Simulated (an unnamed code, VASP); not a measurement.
# MoSe2 in two plane-wave programs, part 2 of 2

Wanted: the spread between two codes on one cell, functional and k mesh.

VASP 6.6.1 and the unnamed code.

So far: Set-up; the unnamed code: band structure, PBE; VASP: band structure, PBE.

The database entry behind the starting cell has ideal inner coordinates that were not refined, so it need not match the best structure at ambient conditions.

## Step 4: Differences

Known differences besides the PAW data sets themselves: the data sets hold 92 valence electrons in the unnamed code (default PAW (the set named soft_2) files) and 52 in VASP; the cutoff is 420 eV in the unnamed code and 370 eV in VASP. Total energies have different zeros and are not compared.

Compared:

```
                     quantity  unnamed  VASP  difference
gap over the path points (eV)   0.856  0.850      +0.006
```

Forces (eV/Å; atoms numbered as in POSCAR):

```
atom       unnamed x, y, z          VASP x, y, z
 Mo1   0.000, 0.000, 0.000   0.000, 0.000, 0.000
 Mo2   0.000, 0.000, 0.000   0.000, 0.000, 0.000
 Se3  0.000, 0.000, -1.108  0.000, 0.000, -1.147
 Se4  0.000, 0.000, -1.108  0.000, 0.000, -1.147
 Se5   0.000, 0.000, 1.108   0.000, 0.000, 1.147
 Se6   0.000, 0.000, 1.108   0.000, 0.000, 1.147
```

Levels at points of the path, from each program's valence-band top (eV; 4 filled, then empty):

```
k (reciprocal lattice)                                 unnamed                                    VASP
     0.000 0.000 0.000   -1.83 -1.08 -0.88 0.00 2.41 2.41 2.46   -1.84 -1.09 -0.88 0.00 2.40 2.41 2.46
     0.136 0.000 0.000  -1.76 -1.08 -0.73 -0.47 1.86 1.94 2.15  -1.77 -1.09 -0.73 -0.47 1.86 1.93 2.14
     0.318 0.000 0.000  -1.75 -1.72 -1.65 -1.45 1.24 1.51 1.69  -1.75 -1.71 -1.65 -1.45 1.24 1.51 1.68
     0.500 0.000 0.000  -1.40 -1.32 -1.22 -1.20 1.37 1.42 1.73  -1.41 -1.33 -1.22 -1.21 1.36 1.41 1.73
     0.470 0.061 0.000  -1.83 -1.64 -1.11 -0.96 1.40 1.43 1.74  -1.84 -1.65 -1.12 -0.97 1.40 1.43 1.73
     0.409 0.182 0.000  -2.53 -2.13 -0.92 -0.74 1.23 1.32 2.15  -2.53 -2.13 -0.93 -0.74 1.22 1.31 2.14
     0.348 0.303 0.000  -2.52 -2.39 -0.68 -0.51 0.91 0.92 1.78  -2.52 -2.39 -0.69 -0.51 0.90 0.92 1.77
     0.303 0.303 0.000  -2.54 -2.29 -0.75 -0.58 0.97 1.03 1.81  -2.54 -2.29 -0.75 -0.59 0.96 1.02 1.80
     0.182 0.182 0.000  -1.58 -1.47 -1.31 -1.29 0.86 1.60 1.66  -1.58 -1.47 -1.31 -1.30 0.85 1.60 1.66
     0.061 0.061 0.000  -1.72 -1.07 -0.68 -0.28 2.05 2.14 2.16  -1.72 -1.07 -0.68 -0.28 2.04 2.13 2.16
```

The forces differ by 18 meV/Å r.m.s., which is 3.4 % of the r.m.s. force of 0.54 eV/Å (both taken over all components). Among the levels compared (up to four filled and three empty ones at each point), filled levels agree within 8 meV and empty ones within 8 meV.

## Step 5: What moves the difference

The difference is large enough to ask for its cause, so further runs change the set-up of one program at a time, as the table lists.

```
                                        run  r.m.s. force difference (% of the r.m.s. force)
                                   as above                                              3.4
         unnamed's all-electron LAPW method                                              3.4
   unnamed's larger PAW set (cutoff 640 eV)                                              3.3
norm-conserving potentials (cutoff 1170 eV)                                              3.2
```

Wall times of the further runs, in the table's order: the unnamed code 29 s, the unnamed code 5.5 s and the unnamed code 10 s, on 4 threads of Arm Neoverse V1, shared host.

## Step 6: unnamed code: G0W0 gap, PBE

Quasiparticle shifts depend on high empty states and on the cores, so they are the hardest test of two PAW sets.

Input file input.yaml:

```yaml
crystal:
  lattice:
    - [3.288, 0.0, 0.0]
    - [-1.644, 2.8474915276, 0.0]
    - [0.0, 0.0, 12.9]
  atoms:
    - { symbol: Mo, position: [0.3333333333, 0.6666666667, 0.25] }
    - { symbol: Mo, position: [0.6666666667, 0.3333333333, 0.75] }
    - { symbol: Se, position: [0.3333333333, 0.6666666667, 0.625] }
    - { symbol: Se, position: [0.6666666667, 0.3333333333, 0.125] }
    - { symbol: Se, position: [0.3333333333, 0.6666666667, 0.875] }
    - { symbol: Se, position: [0.6666666667, 0.3333333333, 0.375] }
hamiltonian:
  xc: pbe
  pseudopotentials: { kind: paw }
kpoints:
  mp_grid: { grid: [6, 6, 2] }
scf:
  occupations: { method: fixed }
gw:
  n_empty_bands: 254
  ecut_chi: 100.0
  qp_bands: [v2, c2]
  qp_kpoints: band_edges
  screening: { model: contour_deformation }
```

Launch:

```
> dft run input.yaml --threads 4 --pin off --max-ram 9216MiB --backend cpu --events-out ev --progress --plain --runs-dir out
```

Numbers of over 12 decimals in the logs are rounded to 6 here.

The program printed:

```text
[...]
Crystal: 6 atoms, lattice volume = 120.777 Å³
Basis set: ecut = 420 eV, 2395 PW (Γ)
Bands: 56, of which v1, the nominal top of the filled ones, is band 46 counted from 1 (45 counted from 0)
Symmetry: 24 space group operations
[...]
k-points: 14 of 72
[...]
1    48     15.0123   -13.7465    -4.0184   -18.1724  0.7433    15.4237    15.4197  root
[...]
13    45     12.0029   -19.0337     0.5223   -18.6518  0.7363    12.1431    12.1434  root
    13    46     12.0029   -19.0337     0.5223   -18.6518  0.7363    12.1431    12.1434  root
    13    47     13.4761   -15.9631    -3.7600   -20.2620  0.7300    14.0205    14.0149  root
    13    48     13.4761   -15.9631    -3.7600   -20.2620  0.7300    14.0205    14.0149  root
[key lines of the parts left out:]
SCF converged after 7 iterations
Free energy (F): -31792.218829 eV
Fermi energy:    12.586294 eV
```

It took 2.9 min on 4 threads of Arm Neoverse V1, shared host; peak memory 1 GiB; 11 min of CPU time.

## Step 7: VASP: G0W0 gap, PBE

The same cell, functional and mesh now go to VASP, with its own data sets and cutoff.

Input file INCAR:

```
SYSTEM = MoSe2
PREC = Accurate
ENCUT = 370
ISMEAR = 0
SIGMA = 0.01
LREAL = .FALSE.
GGA = PE
NBANDS = 280
LASPH = .TRUE.
ALGO = EVGW0
NELMGW = 1
ENCUTGW = 100
NOMEGA = 48
PRECFOCK = Fast
NBANDSGW = 40
LWAVE = .TRUE.
LCHARG = .FALSE.
```

Input file POSCAR:

```
MoSe2
1.0
    3.2880000000      0.0000000000      0.0000000000
   -1.6440000000      2.8474915276      0.0000000000
    0.0000000000      0.0000000000     12.9000000000
Mo Se
2 4
Direct
    0.3333333333      0.6666666667      0.2500000000
    0.6666666667      0.3333333333      0.7500000000
    0.3333333333      0.6666666667      0.6250000000
    0.6666666667      0.3333333333      0.1250000000
    0.3333333333      0.6666666667      0.8750000000
    0.6666666667      0.3333333333      0.3750000000
```

Input file KPOINTS:

```
Automatic mesh
0
Gamma
6 6 2
0 0 0
```

PAW data sets: Mo_sv_GW and Se_GW (PBE family, release 64).

Launch:

```
> mpirun -np 8 vasp_std
```

The program printed:

```text
[banner, memory and clock lines left out]
running    8 mpi-ranks, on    1 nodes
[...]
[... a notice as in an earlier step ...]

|                                                                             |
|           W    W    AA    RRRRR   N    N  II  N    N   GGGG   !!!           |
|           W    W   A  A   R    R  NN   N  II  NN   N  G    G  !!!           |
|           W    W  A    A  R    R  N N  N  II  N N  N  G       !!!           |
|           W WW W  AAAAAA  RRRRR   N  N N  II  N  N N  G  GGG   !            |
|           WW  WW  A    A  R   R   N   NN  II  N   NN  G    G                |
|           W    W  A    A  R    R  N    N  II  N    N   GGGG   !!!           |
|                                                                             |
|     The default for ENCUTGWSOFT is different in this version of VASP.       |
|     please manually set ENCUTGWSOFT =100 in the INCAR file.                 |
|                                                                             |

[...]
NQ=  10    0.3333    0.0000    0.5000,
|.........|.........|.........|.........|.........|.........|.........|.........
 performed      19761000 updates of chi_q(r,r)
 total number of BLAS operations      11924.21 Gflops
NQ=  11    0.5000   -0.0000    0.5000,
|.........|.........|.........|.........|.........|.........|.........|.........
 performed      21473000 updates of chi_q(r,r)
 total number of BLAS operations      13060.60 Gflops
NQ=  12    0.1667    0.1667    0.5000,
|.........|.........|.........|.........|.........|.........|.........|.........
 performed      23767000 updates of chi_q(r,r)
 total number of BLAS operations      14438.98 Gflops
NQ=  13    0.3333    0.1667    0.5000,
|.........|.........|.........|.........|.........|.........|.........|.........
 performed      26330000 updates of chi_q(r,r)
 total number of BLAS operations      15956.40 Gflops
NQ=  14    0.3333    0.3333    0.5000,
|.........|.........|.........|.........|.........|.........|.........|.........
 performed      27818000 updates of chi_q(r,r)
 total number of BLAS operations      16863.55 Gflops
 resolving degeneracies of screened two electron integrals

 calculate QP shifts <psi_nk| G(iteration)W_0 |psi_nk>: iteration 1
 writing wavefunctions
 entering main loop
[key lines of the parts left out:]
E-fermi :   6.9873
```

Parts of OUTCAR (step 7):

```text
 QP shifts <psi_nk| G(iteration)W_0 |psi_nk>: iteration 1
 for sc-GW calculations column KS-energies equals QP-energies in previous step
 and V_xc(KS)=  KS-energies - (<T + V_ion + V_H > + <T+V_H+V_ion>^1  + <V_x>^1)
 k-point   1 :       0.0000    0.0000    0.0000
  band No.  KS-energies  QP-energies   sigma(KS)   V_xc(KS)     V^pw_x(r,r')   Z            occupation Imag(sigma)
    ...
     23       4.7088       4.7042     -15.8266     -15.8204     -17.1906       0.7576       2.0000       0.2340
     24       5.4607       5.4435     -14.9859     -14.9632     -16.0378       0.7547       2.0000       0.2163
     25       5.6685       5.2876     -13.1411     -12.6493     -14.7506       0.7746       2.0000       0.2263
     26       6.5468       6.6394     -15.8146     -15.9374     -16.4082       0.7532       2.0000       0.1409
     27       8.9510       9.4935     -13.8925     -14.6007     -10.1888       0.7660       0.0000      -0.2852
     28       8.9510       9.4935     -13.8925     -14.6007     -10.1888       0.7660       0.0000      -0.2852
     29       9.0017       9.5354     -13.8107     -14.5071     -10.0743       0.7664       0.0000      -0.2896
     30       9.0017       9.5354     -13.8107     -14.5071     -10.0743       0.7664       0.0000      -0.2896
    ...

[... 1 part as in an earlier step ...]

[... 2 further parts left out ...]
[key lines of the parts left out:]
E-fermi :   6.9873
```

## Step 8: Differences

What differs besides the data sets and the points named for the pairs above, as far as they apply: the two programs' PAW sets differ in cores and partial waves, which matters most in GW; the unnamed code integrates over frequency by contour deformation, VASP on a grid of NOMEGA points. Total energies have different zeros and are not compared.

The two programs side by side:

```
                 quantity  unnamed  VASP  difference
G0W0 gap on the mesh (eV)    1.14  1.26       -0.12
    PBE gap under it (eV)    0.89  0.88       +0.01
```

## Step 9: Summary of results

| Quantity | Value |
| --- | --- |
| r.m.s. force difference (band structure, PBE) | 3.4 % of the r.m.s. force |
| difference in G0W0 gap on the mesh (G0W0 gap, PBE) | -0.12 eV |

What this shows: The r.m.s. force difference is 3.4 % of the r.m.s. force (band structure, PBE), beyond the 3 % picked in this series as the mark of a large difference. For band structure, PBE: no further run halves the r.m.s. force difference; only the unnamed code's side was varied, and the unnamed code's runs with other potentials lie closer to each other than to VASP, which for this quantity points to VASP's side; this was not tested here. The all-electron run, which needs no data set, lies 3.4 % of the r.m.s. force from VASP, against 3.4 for the unnamed code's PAW result. How closely two codes agree says nothing of how well the functional describes the real material.

## Rerun on a finer frequency grid

One thing was left open. The log of VASP's run of step 7 says:

```text
 -----------------------------------------------------------------------------
|                                                                             |
|           W    W    AA    RRRRR   N    N  II  N    N   GGGG   !!!           |
|           W    W   A  A   R    R  NN   N  II  NN   N  G    G  !!!           |
|           W    W  A    A  R    R  N N  N  II  N N  N  G       !!!           |
|           W WW W  AAAAAA  RRRRR   N  N N  II  N  N N  G  GGG   !            |
|           WW  WW  A    A  R   R   N   NN  II  N   NN  G    G                |
|           W    W  A    A  R    R  N    N  II  N    N   GGGG   !!!           |
|                                                                             |
|     Automatic setting of frequency mesh for GW failed. Frequency mesh       |
|     properly not suitable for determining QP energies. Consider             |
|     increasing number of kpoints.                                           |
|                                                                             |
 -----------------------------------------------------------------------------
```

With NOMEGA = 48 and the range left to VASP, the grid reaches 380 eV, and near 10 eV its points lie 0.79 eV apart. Its first step, 0.92 eV, is too large beside a starting gap of 0.88 eV. The warning suggests more k points, but the grid itself can be refined on the same mesh. Unless CSHIFT is set, fewer frequencies also mean a wider broadening of the response, and a wide broadening shifts the quasiparticle levels.

The rerun takes more frequencies, sets the end of the grid's dense part (OMEGAMAX), and fixes CSHIFT so that grid and broadening can be tested one at a time. After a fresh ground state and empty bands, the GW step runs with these changes:

```diff
-NOMEGA = 48
+NOMEGA = 384
+MAXMEM = 1400
+OMEGAMAX = 30
+CSHIFT = 0.2
```

MAXMEM only caps each rank's memory. Started by `mpirun -np 14 vasp_std`, it gives these band edges in OUTCAR:

```text
 k-point   1 :       0.0000    0.0000    0.0000
  band No.  KS-energies  QP-energies   sigma(KS)   V_xc(KS)     V^pw_x(r,r')   Z            occupation Imag(sigma)
    ...
     26       6.5469       6.6751     -15.7642     -15.9374     -16.4082       0.7403       2.0000       0.0194
    ...
 k-point   5 :       0.1667    0.1667    0.0000
  band No.  KS-energies  QP-energies   sigma(KS)   V_xc(KS)     V^pw_x(r,r')   Z            occupation Imag(sigma)
    ...
     27       7.4317       7.8029     -13.9321     -14.4272     -10.4080       0.7498       0.0000      -0.0361
```

All runs of the test:

| run | NOMEGA | OMEGAMAX (eV) | CSHIFT (eV) | spacing near 10 eV (eV) | grid warning | gap (eV) |
| --- | --- | --- | --- | --- | --- | --- |
| first run | 48 | default | default | 0.79 | yes | 1.260 |
| the same again | 48 | default | default | 0.79 | yes | 1.260 |
| test | 192 | 30 | 0.4 | 0.31 | no | 1.140 |
| test | 192 | 30 | 0.2 | 0.31 | no | 1.127 |
| rerun | 384 | 30 | 0.2 | 0.15 | no | 1.128 |

Doubling the grid from 192 to 384 points moves the gap by 1 meV, and the warning is gone. Halving the broadening from 0.4 to 0.2 eV moves it by 13 meV. The rerun is thus converged in the frequency integration to about 0.02 eV. The first run was on 8 MPI ranks of Intel Xeon Platinum 8559C (Emerald Rapids), shared host. The new runs used another build of VASP 6.6.1, on 14 MPI ranks of AMD EPYC (Zen 4) in a virtual machine, shared host.

The quasiparticle gap on this mesh is 1.13 eV, not 1.26 eV: the first grid put it 0.13 eV (12 %) too high. The GW correction to the starting gap is +0.25 eV in place of +0.38 eV. The smallest direct gap goes from 1.88 to 1.75 eV. Anything else that rests on VASP's first quasiparticle levels still carries the first grid's error. Convergence in the bands, the response cutoff and the k mesh is a separate matter, which this test doesn't settle.

Beside the unnamed code, whose run is unchanged:

| quantity (eV) | unnamed code | VASP, first | VASP, rerun | difference, first | difference, rerun |
| --- | --- | --- | --- | --- | --- |
| G0W0 gap | 1.14 | 1.26 | 1.13 | -0.12 | +0.01 |

The two programs' G0W0 gaps were 0.12 eV apart, and now are 0.01 eV apart. Most of the first difference came from VASP's frequency grid.

[Lines on the potential files, build, host, timing and source positions are cut from VASP's logs without a mark.]

[Logs are printed without paths, hosts, clocks, repeated set-up lines and the standing remarks that a program may print on its own settings, such as how far it seeks lower states.]

[Hosts, paths, dates, database ids (printed as entryN), source tags and the programs' standing remarks are cut or masked in the printed files.]
